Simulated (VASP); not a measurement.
Input of a VASP 6.6.1 run:

File INCAR:

```
ALGO = Normal ; DIPOL = 0.5 0.5 0.301
EDIFF = 1E-8 ; ENCUT = 500
GGA = PE ; GGA_COMPAT = F
IBRION = 8 ; IDIPOL = 3
ISIF = 2 ; ISMEAR = 0
LASPH = T ; LCHARG = F
LDIPOL = T ; LREAL = F
LWAVE = F ; NELM = 120
NELMDL = -8 ; NSW = 1
PREC = Accurate ; SIGMA = 0.01
```

KPOINTS

```
k-points
0
Gamma
  12 12 1
```

Contents of POSCAR:

```
HfS2
1.0
    3.6515094846      0.0000000000      0.0000000000
   -1.8257547423      3.1622999759      0.0000000000
    0.0000000000      0.0000000000     29.8737850000
Hf S
1 2
Direct
    0.0000000000      0.0000000000      0.3012673333
    0.6666666667      0.3333333333      0.2528468034
    0.3333333333      0.6666666667      0.3496878632
```

Potentials or basis: VASP PAW PBE potentials, release 64 (Hf_pv, S).

Command:

```console
$ cat potpaw_PBE.64/Hf_pv/POTCAR potpaw_PBE.64/S/POTCAR > POTCAR
$ mpirun -np 1 vasp_std > vasp.out
```

What does it give for the highest phonon frequency at Γ, LO-TO splitting left out?

314 cm⁻¹.

Phonon frequencies in cm⁻¹ (negative: imaginary):
| q point | frequencies |
| --- | --- |
| (0.000, 0.000, 0.000) | -19 0 0 140 140 249 249 302 314 |

Caveat: some modes are imaginary.

A second look at the settings:

There is a fault in the input of the VASP run above. The input combines linear response with the dipole correction (LDIPOL). VASP 6.6.1 accepts that, but its response along the slab's normal is then wrong, which can show as a false mode. The response step should run without the correction, or use finite differences.

The run was repeated with DIPOL, IDIPOL and LDIPOL removed from the response step, and nothing else changed.

|  | first run | second run |
| --- | --- | --- |
| lowest mode of the calculated cell (cm⁻¹) | -19 | 0 |
| highest mode of the calculated cell (cm⁻¹) | 314 | 314 |

A negative frequency stands for an imaginary one. With the change the lowest mode rises by 19 cm⁻¹. As far as this setting goes, the second run's values are the better ones. The other settings and the input cell are as before, and weren't tested.

Both runs used VASP 6.6.1, the later one in a build with local bug fixes that don't change this comparison. The second took 25 min on one core of an Intel Xeon Platinum 8259CL, on a shared host.
